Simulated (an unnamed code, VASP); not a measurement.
## Rb3NbS3 in VASP and in the unnamed code

Contents of INCAR:

```
ALGO = Normal
EDIFF = 1E-7
EDIFFG = -0.08
ENCUT = 500
GGA = PE
GGA_COMPAT = F
IBRION = 2
ISIF = 3
ISMEAR = 0
LASPH = T
LCHARG = F
LREAL = F
LWAVE = F
NELM = 120
NELMIN = 4
NSW = 36
PREC = Accurate
SIGMA = 0.15
```

The input KPOINTS:

```
k-points
0
Gamma
  2 2 2
```

File POSCAR:

```
Rb3NbS3
1.0
    6.0223033900      0.0000000000      0.0000000000
    0.0000000000      6.0223033900      0.0000000000
    0.0000000000      0.0000000000      6.0223033900
Rb Nb S
3 1 3
Direct
    0.5000000000      0.5000000000      0.0000000000
    0.0000000000      0.5000000000      0.5000000000
    0.5000000000      0.0000000000      0.5000000000
    0.5000000000      0.5000000000      0.5000000000
    0.5000000000      0.0000000000      0.0000000000
    0.0000000000      0.5000000000      0.0000000000
    0.0000000000      0.0000000000      0.5000000000
```

Input for the unnamed code:

```yaml
crystal:
  lattice:
    - [6.02230339, 0.0, 0.0]
    - [0.0, 6.02230339, 0.0]
    - [0.0, 0.0, 6.02230339]
  atoms:
    - { symbol: Rb, position: [0.5, 0.5, 0.0] }
    - { symbol: Rb, position: [0.0, 0.5, 0.5] }
    - { symbol: Rb, position: [0.5, 0.0, 0.5] }
    - { symbol: Nb, position: [0.5, 0.5, 0.5] }
    - { symbol: S, position: [0.5, 0.0, 0.0] }
    - { symbol: S, position: [0.0, 0.5, 0.0] }
    - { symbol: S, position: [0.0, 0.0, 0.5] }
basis:
  ecutwfc: 420
kpoints:
  mp_grid: { grid: [2, 2, 2] }
hamiltonian:
  xc: pbe
scf:
  occupations: { method: gaussian, width: 0.15 }
  lower_state_search: "off"
output:
  forces: true
  stress: true
  eigenvalues: true
relax:
  adjacent_minimum: "off"
  f_tol: 0.08
  max_steps: 16
  cell: { stress_tol: 0.8 }
```

Alike in both runs: task relaxation of cell and atoms; functional PBE; k mesh 2 × 2 × 2; occupations gaussian, width 0.15 eV; no spin polarisation.

|  | VASP | unnamed code |
| --- | --- | --- |
| version | VASP 6.6.1 | unnamed code |
| potentials or method | VASP PAW PBE potentials, release 64 (Rb_sv, Nb_sv, S) | scalar-relativistic, plane waves, PAW |
| plane-wave cutoff (eV) | 500 | 420 |
| valence electrons in the cell | 58 | 58 |

The unnamed code gave:

- gap on the k mesh at the Fermi level, each at its own relaxed structure (eV): none
- relaxed volume (Å³/atom): 37.22
- relaxed length of the cell vector where the two differ most in proportion (Å): 6.387

Q: Estimate VASP's values.

A: gap on the k mesh at the Fermi level, each at its own relaxed structure (eV): none; relaxed volume (Å³/atom): 37.18; relaxed length of the cell vector where the two differ most in proportion (Å): 6.385.

A gap of «none» marks a metal or a gap that the smearing closes.

The k mesh is coarse, so the values compare programs but aren't converged. Noted on VASP's run: the volume moved by over 15 %; the highest band isn't always empty, so the run may have too few bands.

Cost of the runs:

- unnamed code: 11 s of wall time on 1 thread of an AMD EPYC 7R43 (Zen 3), started by `dft run input.yaml --threads 1 --pin off --max-ram 2560MiB --backend cpu --events-out ev --progress --plain --runs-dir out`.

Each run was timed once on a shared host, so it is rough. The unnamed code's time covers its whole relaxation, of 4 steps. The unnamed code was a development build.

Follow-up:

The output of the VASP run above holds a warning:

```
Your highest band is occupied at some k-points! Unless you are
performing a calculation for an insulator or semiconductor, without
unoccupied bands, you have included TOO FEW BANDS!! Please increase
the parameter NBANDS in file INCAR to ensure that the highest band
is unoccupied at all k-points. It is always recommended to include
a few unoccupied bands to accelerate the convergence of
molecular-dynamics runs (even for insulators or semiconductors),
since the presence of unoccupied bands improves wavefunction
prediction and helps to suppress 'band-crossings'.
```

With 34 bands the highest one wasn't always empty. A run without an empty band can't tell whether further states should be occupied, and if they should, its results are off.

So the calculation was run again with this line in the INCAR, and nothing else changed:

```
NBANDS = 48
```

The warning no longer appears.

|  | first run | second run |
| --- | --- | --- |
| relaxed volume per atom (Å³) | 37.18 | 37.18 |
| relaxed length of the first cell vector (Å) | 6.385 | 6.384 |

Here the values hardly move, which could only be known by checking.

Both runs used VASP 6.6.1, the later one in a build with local bug fixes.
